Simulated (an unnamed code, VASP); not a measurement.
# VBiO4 (Dreyerite) in two plane-wave programs, part 2 of 2

Wanted: the spread between two codes on one cell, functional and k mesh.  Valence electrons are named where the data sets of a main pair hold unlike numbers.

VASP 6.6.1 and the unnamed code.

So far: Starting point; VASP: single point, r2SCAN, DFT+U.

**3. The unnamed code: single point, r2SCAN, DFT+U**

Level of this step: the unnamed code beside VASP: Kohn-Sham DFT, plane waves, r2SCAN, DFT+U (unnamed code).

The unnamed code runs on its default PAW (the set named soft_2) files.

The same cell, functional, mesh and smearing now go to the unnamed code, which takes its cutoff from its data sets.

The input, input.yaml:

```yaml
crystal:
  lattice:
    - [-3.6515, 3.6515, 3.292]
    - [3.6515, -3.6515, 3.292]
    - [3.6515, 3.6515, -3.292]
  atoms:
    - { symbol: V, position: [0.5, 0.5, 0.0], spin: 2.0 }
    - { symbol: V, position: [0.25, 0.75, 0.5], spin: -2.0 }
    - { symbol: Bi, position: [0.75, 0.25, 0.5] }
    - { symbol: Bi, position: [0.0, 0.0, 0.0] }
    - { symbol: O, position: [0.155, 0.333, 0.822] }
    - { symbol: O, position: [0.083, 0.761, 0.678] }
    - { symbol: O, position: [0.511, 0.333, 0.178] }
    - { symbol: O, position: [0.083, 0.405, 0.322] }
    - { symbol: O, position: [0.595, 0.917, 0.678] }
    - { symbol: O, position: [0.667, 0.845, 0.178] }
    - { symbol: O, position: [0.239, 0.917, 0.322] }
    - { symbol: O, position: [0.667, 0.489, 0.822] }
hamiltonian:
  xc: r2scan
  pseudopotentials: { kind: paw }
  hubbard: { sites: [{ species: V, l: d, u_eff: 5.3 }] }
magnetization:
  spin_polarized: true
kpoints:
  mp_grid: { grid: [2, 2, 2] }
scf:
  occupations: { method: gaussian, width: 0.01 }
  n_extra_bands: 11
output:
  forces: true
  stress: true
  eigenvalues: true
  write_density: true
  write_potential: true
  elf: true
  volumetric_format: npy
```

Launch:

```console
$ dft run input.yaml --threads 4 --pin off --max-ram 9216MiB --backend cpu --events-out ev --progress --plain --runs-dir out
```

Some long numbers in the logs are rounded to 6 decimals here.

The program printed:

```text
V: projections on atomic orbitals take those of the free atom [Ne] 3s2 3p6 3d3 4s2, of charge +0.00 (hamiltonian.pseudopotentials.projection_atoms); the dataset's partial waves leave at most 5.8e-7 of an orbital's norm unspanned inside its sphere
Bi: projections on atomic orbitals take those of the free atom [Xe 4f14] 5d10 6s2 6p3, of charge +0.00 (hamiltonian.pseudopotentials.projection_atoms); the dataset's partial waves leave at most 4.7e-5 of an orbital's norm unspanned inside its sphere
O: projections on atomic orbitals take those of the free atom [He] 2s2 2p4, of charge +0.00 (hamiltonian.pseudopotentials.projection_atoms); the dataset's partial waves leave at most 1.9e-8 of an orbital's norm unspanned inside its sphere
scf.n_extra_bands = 11 over 52 filled bands (N_el = 104.0): the run solves 63 bands
Engine: dft, x86_64-unknown-linux-gnu
Pseudopotentials: kind: paw
Pseudopotential: V, paw, valence charge 13, recommended cutoff 500 eV (meta_gga), V.paw
Pseudopotential: Bi, paw, valence charge 15, recommended cutoff 500 eV (meta_gga), Bi.paw
Pseudopotential: O, paw, valence charge 6, recommended cutoff 500 eV (meta_gga), O.paw
Functional definition: r2SCAN
  parameter k0 = 0.174
  parameter k1 = 0.065
  parameter a1 = 4.9479
  exchange = r2scan_x(k0 = k0, k1 = k1, a1 = a1)
  correlation = r2scan_c
Crystal: 12 atoms, lattice volume = 175.575 Å³
Basis set: ecut = 500 eV, 4449 PW (Γ), exchange–correlation on 180×180×180 points (64 copies of the dense FFT grid, shifted against one another)
Bands: 63, of which v1, the nominal top of the filled ones, is band 52 counted from 1 (51 counted from 0)
Symmetry: 8 space group operations
Space group: I-4m2 (ITA 119), of the structure as read, at distance tolerance 5.6e-5 Å
Magnetic group: BNS 141.558 (UNI 1218), of the structure as read, at distance tolerance 5.6e-5 Å
k-points: 4 of 8
Non-local potential: V, projectors of the file, l = 0: 3, l = 1: 2, l = 2: 3, l = 3: 1
Non-local potential: Bi, projectors of the file, l = 0: 2, l = 1: 2, l = 2: 2, l = 3: 2
Non-local potential: O, projectors of the file, l = 0: 2, l = 1: 2, l = 2: 1
PAW form: soft (Blöchl's): semilocal exchange-correlation on the pseudo side does not see the compensation charge
PAW frozen core: V, regenerated for the run's functional (the file was generated under x = pbe(κ = 0.804, μ = 0.219515), c = pbe(β = 0.066725))
PAW frozen core: Bi, regenerated for the run's functional (the file was generated under x = pbe(κ = 0.804, μ = 0.219515), c = pbe(β = 0.066725))
PAW frozen core: O, regenerated for the run's functional (the file was generated under x = pbe(κ = 0.804, μ = 0.219515), c = pbe(β = 0.066725))
PAW one-centre angular grid: V, 590 points (default); XC on 160 Gauss nodes
PAW one-centre angular grid: Bi, 590 points (default); XC on 160 Gauss nodes
PAW one-centre angular grid: O, 302 points (default); XC on 160 Gauss nodes
Initial density: superposition of atomic densities (chi_scale 0.1, normalization cell, long waves kept (reshape's long-wave potential 0.02 eV rms))
Starting moments: Σ|m| = 4 μB on 2 of 12 sites
Starting magnetic order: antiferromagnet; an inversion exchanges its spin sublattices: spin-degenerate at every k-point
Initial wavefunctions: pseudopotential atomic-orbital guess
Functional: x = r2scan, c = r2scan; τ floored in thin density (d = 2e-4 eV/Å³)
SCF iter   1: F=—  HF=-35197.159553 eV  |F-HF|=—  |Δ(HF+E_count)|=         —  Δρ=5.05e-2 (↑5.05e-2 ↓5.05e-2)  dr2=1.08e1  dr2_τ=4.77e-1  dr2_m=2.29e0  M=0.000 μB ∫|m|=3.781 μB  β_m=0.30  ethr=3.10e-3  ⟨swp⟩=6.0  Hψ=1716  notcnv=0  defer=3
preconditioner: auto → Resta (q_TF=auto, 2.500 Å⁻¹)  ε∞=4.2  [insulator: Δε(μ)=2.017 eV  Ē_g=14.679 eV  σ=0.010 eV  W_gap=1.00  n_scr=46 (ndim 8)  ℏωp=26.3 eV  f_vac=0.027  D(μ)=0.00/eV (n_scr^D=0)  ε∞_Penn≈4.2]
spin=Collinear: Resta preconditioning applied to the charge; magnetization (m = ρ↑ − ρ↓) channel mixes plain (no charge-response kernel on spin).
SCF iter   2: F=—  HF=-35196.415984 eV  |F-HF|=—  |Δ(HF+E_count)|=   7.44e-1  Δρ=3.76e-2 (↑3.76e-2 ↓3.76e-2)  dr2=4.13e0  dr2_τ=6.91e-2  dr2_m=1.47e0  M=0.000 μB ∫|m|=3.368 μB  β_m=0.30  ethr=3.10e-3  ⟨swp⟩=2.8  Hψ=868  notcnv=0  defer=44  κ⁻¹=1.0e0(r=1)
SCF iter   3: F=—  HF=-35196.625540 eV  |F-HF|=—  |Δ(HF+E_count)|=   2.10e-1  Δρ=2.66e-2 (↑2.66e-2 ↓2.66e-2)  dr2=4.54e-1  dr2_τ=4.82e-2  dr2_m=9.41e-1  M=0.000 μB ∫|m|=3.024 μB  β_m=0.30  ethr=3.10e-3  ⟨swp⟩=3.0  Hψ=793  notcnv=0  defer=44  κ⁻¹=2.9e-2(r=2)
SCF iter   4: F=—  HF=-35197.064222 eV  |F-HF|=—  |Δ(HF+E_count)|=   4.39e-1  Δρ=2.11e-2 (↑2.11e-2 ↓2.11e-2)  dr2=1.53e-1  dr2_τ=2.08e-2  dr2_m=6.49e-1  M=0.000 μB ∫|m|=2.682 μB  β_m=0.30  ethr=4.37e-4  ⟨swp⟩=3.0  Hψ=942  notcnv=0  defer=34  κ⁻¹=2.4e-2(r=3)
SCF iter   5: F=—  HF=-35197.314351 eV  |F-HF|=—  |Δ(HF+E_count)|=   2.50e-1  Δρ=1.63e-2 (↑1.63e-2 ↓1.63e-2)  dr2=3.24e-2  dr2_τ=1.07e-2  dr2_m=4.21e-1  M=0.000 μB ∫|m|=2.445 μB  β_m=0.30  ethr=1.47e-4  ⟨swp⟩=2.8  Hψ=952  notcnv=0  defer=34  κ⁻¹=4.7e-4(r=4)
[...]
SCF iter  18: F=-35197.876644 eV  HF=-35197.876644 eV  |F-HF|=8.07e-8  |Δ(HF+E_count)|=   6.23e-7  Δρ=5.85e-6 (↑5.79e-6 ↓5.85e-6)  dr2=3.19e-8  dr2_τ=1.79e-9  dr2_m=3.92e-8  M=0.000 μB ∫|m|=0.001 μB  β_m=0.30  ethr=9.62e-11  ⟨swp⟩=9.2  Hψ=3769  notcnv=0  κ⁻¹=5.2e-7(r=8)
iter 19 did not close the SCF: its close was put off for a magnetic moment that had not settled (scf_convergence_deferred on its scf_iter line)
SCF iter  19: F=-35197.876644 eV  HF=-35197.876644 eV  |F-HF|=6.32e-8  |Δ(HF+E_count)|=   9.63e-8  Δρ=4.13e-6 (↑4.13e-6 ↓4.10e-6)  dr2=1.11e-8  dr2_τ=8.40e-10  dr2_m=2.28e-8  M=0.000 μB ∫|m|=0.001 μB  β_m=0.30  ethr=3.06e-11  ⟨swp⟩=7.0  Hψ=3063  notcnv=0  κ⁻¹=2.7e-7(r=8)
iter 20 did not close the SCF: its close was put off for a magnetic moment that had not settled (scf_convergence_deferred on its scf_iter line)
SCF iter  20: F=-35197.876644 eV  HF=-35197.876644 eV  |F-HF|=2.31e-9  |Δ(HF+E_count)|=   1.32e-7  Δρ=9.36e-7 (↑9.20e-7 ↓9.36e-7)  dr2=2.66e-9  dr2_τ=5.67e-11  dr2_m=8.47e-10  M=0.000 μB ∫|m|=0.000 μB  β_m=0.30  ethr=1.07e-11  ⟨swp⟩=6.2  Hψ=3195  notcnv=0  κ⁻¹=4.2e-8(r=8)
iter 21 did not close the SCF: its close was put off for a magnetic moment that had not settled (scf_convergence_deferred on its scf_iter line)
SCF iter  21: F=-35197.876644 eV  HF=-35197.876644 eV  |F-HF|=6.69e-10  |Δ(HF+E_count)|=   2.83e-9  Δρ=6.93e-7 (↑6.84e-7 ↓6.93e-7)  dr2=1.84e-9  dr2_τ=3.12e-11  dr2_m=4.31e-10  M=0.000 μB ∫|m|=0.000 μB  β_m=0.30  ethr=2.55e-12  ⟨swp⟩=5.6  Hψ=2677  notcnv=0  κ⁻¹=4.4e-7(r=8)
iter 22 did not close the SCF: its close was put off for a magnetic moment that had not settled (scf_convergence_deferred on its scf_iter line)
SCF iter  22: F=-35197.876644 eV  HF=-35197.876644 eV  |F-HF|=1.82e-10  |Δ(HF+E_count)|=   1.83e-9  Δρ=3.25e-7 (↑3.21e-7 ↓3.25e-7)  dr2=6.08e-11  dr2_τ=5.02e-12  dr2_m=1.51e-10  M=0.000 μB ∫|m|=0.000 μB  β_m=0.30  ethr=1.77e-12  ⟨swp⟩=5.9  Hψ=2741  notcnv=0  κ⁻¹=7.0e-8(r=8)
SCF iter  23: F=-35197.876644 eV  HF=-35197.876644 eV  |F-HF|=7.28e-11  |Δ(HF+E_count)|=  1.96e-10  Δρ=1.94e-7 (↑1.93e-7 ↓1.94e-7)  dr2=1.91e-11  dr2_τ=1.52e-12  dr2_m=5.54e-11  M=0.000 μB ∫|m|=0.000 μB  ethr=1.00e-12  ⟨swp⟩=5.5  Hψ=2216  notcnv=0
SCF 1 converged in 23 iterations: F = -35197.876644 eV  dr2 = 1.91e-11
  greatest PAW one-centre occupation: 1.000 electrons in one spin orbital (limit 2), on the V atom at site 0 (counted from 0), in its partial waves of l = 0
WARN: the starting moments were not kept: the SCF closed with an absolute magnetisation of 1.2e-5 μB, where they sum to 4 μB in size (2 sites). That is at most 0.1 of that sum. Measured as dr2_m measures the in/out step, that magnetisation stands 1.7e-11 eV from none, at or under the dr2_threshold of 1.0e-7 eV: it is no larger than a step whose dr2_m would equal this threshold. The system may hold no moment; this SCF [...]
SCF converged after 23 iterations
Magnetization: 0.0000 μB (52.0000 up, 52.0000 down)
Absolute magnetization: 0.0000 μB (∫|ρ↑−ρ↓|, with the PAW one-centre terms)
Spin contamination: 0.0000 ħ² per cell (⟨S²⟩ above its minimum at these occupations)
Per-site moments (μB) at R_I (Å): [(-8.26042994284866e-7, 0.702316), (4.0324222787334077e-7, 0.702316), (1.2009418401800993e-8, 0.995869), (-8.288594038667724e-9, 0.995869), (-1.6159957297239854e-7, 0.702316), (3.174485507408611e-7, 0.702316), (-1.6159957285537572e-7, 0.702316), (3.1744855079880735e-7, 0.702316), (3.174485507765334e-7, 0.702316), (-1.6159957307914345e-7, 0.702316), (3.174485507524913e-7, 0.702316), (-1.6159957308507033e-7, 0.702316)]
Free energy (F): -35197.876644 eV
Harris-Foulkes:  -35197.876644 eV  (|F-HF|=7.28e-11)
Internal energy: -35197.876644 eV  (E = F + TS)
E sigma→0 (E₀):  -35197.876644 eV
Fermi energy:    7.756924 eV
--- Per-component energies (eV) ---
  E_band       = -988.012596
  E_kinetic    = 2675.911075
  E_local      = -9259.375402  (includes V_loc(G=0)·N_el)
  E_nonlocal   = 1406.210975
  E_hartree    = 3445.751102
  E_xc         = -1123.989934
  E_vxc        = -1530.183473  (∫ρ·V_xc dr)
  E_hubbard    = 11.314703  (on-site DFT+U / exact-exchange correction)
  E_vhub       = 5.991992  (the Hubbard potential's part of the band-sum identity)
  E_paw        = -24888.602726  (= ΣΔE_a)
  E_vpaw       = -1279.806588  (= ΣTr[D̂ρ^β])
  E_aug_tail   = 0.007602  (compensation charges beyond the density's cutoff)
  E_vtau       = 101.729037  (kinetic-family band-sum trace: ∫τ·v_τ [+ j·A + Jᵃ·Aᵃ] dr)
  E_ewald      = -7466.068044
  E_core_change = 0.964005  (= ΣΔE_core)
  E_smearing   = -0.000000  (= −TS)
  E_closure    = -0.000000  (closes the sum)
  Σ components = -35197.876644   (vs F -35197.876644, Δ=0.00e0)
--- Forces (eV/Å), atoms counted from 1 ---
  atom   1  V     -0.00000000    -0.00000000     0.00000000
  atom   2  V      0.00000000    -0.00000000     0.00000000
  atom   3  Bi     0.00000000    -0.00000000     0.00000000
  atom   4  Bi    -0.00000000    -0.00000000    -0.00000000
  atom   5  O     -0.00000000    -0.82902043    -0.56587783
  atom   6  O      0.82902052     0.00000000    -0.56587794
  atom   7  O     -0.00000000     0.82902043    -0.56587783
  atom   8  O     -0.82902052     0.00000000    -0.56587794
  atom   9  O      0.00000000     0.82902052     0.56587794
  atom  10  O      0.82902043     0.00000000     0.56587783
  atom  11  O      0.00000000    -0.82902052     0.56587794
  atom  12  O     -0.82902043     0.00000000     0.56587783
  max |Σ_I F_I| component: 1.11e-16 eV/Å
--- Stress (GPa, compression-positive) ---
        0.810608       0.000000       0.000000
        0.000000       0.810608      -0.000000
        0.000000      -0.000000      -2.064422
  P = ⅓ Tr σ = -0.1477 GPa (-1.477 kbar)
--- Band table (eV; the first three rows and the last of 8) ---
  k-point 0 ↑: bands = [... 48 lower, 5.3381, 5.5256, 5.5256, 5.7215, 9.8650, 10.2612, 10.4730, 10.5963, ... 7 higher]
  k-point 1 ↑: bands = [... 48 lower, 5.4125, 5.4125, 5.6507, 5.6507, 10.0652, 10.0652, 10.4425, 10.4425, ... 7 higher]
  k-point 2 ↑: bands = [... 48 lower, 5.1928, 5.4414, 5.5802, 5.9537, 9.5601, 10.0219, 10.0776, 10.2916, ... 7 higher]
  k-point 3 ↓: bands = [... 48 lower, 5.2963, 5.2963, 5.4562, 5.4562, 9.9925, 9.9925, 10.2719, 10.2719, ... 7 higher]
Occupation matrices written to <dir>
```

The job ended after 23 s (4 threads of Intel Xeon Platinum 8488C (Sapphire Rapids), shared host; peak memory 1.1 GiB; 76 s of CPU time).

The column dr2 measures how far the density is from self-consistency, as an energy; F and HF (Harris–Foulkes) agree once it is small.

The run ends at a pressure of -0.15 GPa, with forces up to 1.0 eV/Å.

**4. Comparison**

Known differences besides the potentials themselves: U acts on the PAW sphere in VASP and on atomic orbitals in the unnamed code, so only states and trends compare; VASP keeps PBE cores, the unnamed code makes them for the functional; the data sets hold 104 valence electrons in the unnamed code (on its default PAW (the set named soft_2) files) and 108 in VASP; the cutoff is 500 eV in the unnamed code and 440 eV in VASP. Total energies have different zeros and are not compared.

Both answers:

| quantity | unnamed code | VASP | difference |
| --- | --- | --- | --- |
| gap on the k mesh (eV) | 3.606 | 3.757 | -0.151 |

Forces on 7 of the 12 atoms, those with the largest forces and the largest differences (eV/Å; atoms numbered as in POSCAR):

| atom | unnamed code x, y, z | VASP x, y, z |
| --- | --- | --- |
| O5 | 0.000, -0.829, -0.566 | 0.000, -1.135, -0.787 |
| O6 | 0.829, 0.000, -0.566 | 1.135, 0.000, -0.787 |
| O7 | 0.000, 0.829, -0.566 | 0.000, 1.135, -0.787 |
| O8 | -0.829, 0.000, -0.566 | -1.135, 0.000, -0.787 |
| O10 | 0.829, 0.000, 0.566 | 1.135, 0.000, 0.787 |
| O11 | 0.000, -0.829, 0.566 | 0.000, -1.135, 0.787 |
| O12 | -0.829, 0.000, 0.566 | -1.135, 0.000, 0.787 |

The forces differ by 178 meV/Å r.m.s., which is 27.3 % of the r.m.s. force of 0.651 eV/Å (both taken over all components). Not compared: the pressure (VASP's GW data sets at this cutoff don't carry it). A gap on the mesh is an upper bound, since the band edges may lie between its points; neither run holds spin-orbit coupling, which can move the band edges of a compound of Bi.

**5. What came out**

```yaml
r_m_s_force_difference_single_point_r2scan_dft_u: 27 % of the r.m.s. force
difference_in_gap_on_the_k_mesh_single_point_r2scan_dft_u: -0.15 eV
```

**Reading.** The r.m.s. force difference is 27 % of the r.m.s. force (single point, r2SCAN, DFT+U). The data sets hold unlike numbers of valence electrons (104 in the unnamed code and 108 in VASP), so part of the differences may come from the potentials. How closely two codes agree says nothing of how well the functional describes the real material.

[Lines on the potential files, build, host, timing and source positions are cut from VASP's logs without a mark.]

[Logs are printed without paths, hosts, clocks, repeated set-up lines and the standing remarks that a program may print on its own settings, such as how far it seeks lower states.]

[Hosts, paths, dates, database ids (printed as entryN), source tags and the programs' standing remarks are cut or masked in the printed files.]

[VASP runs that did not converge can be left out without a line of their own.]
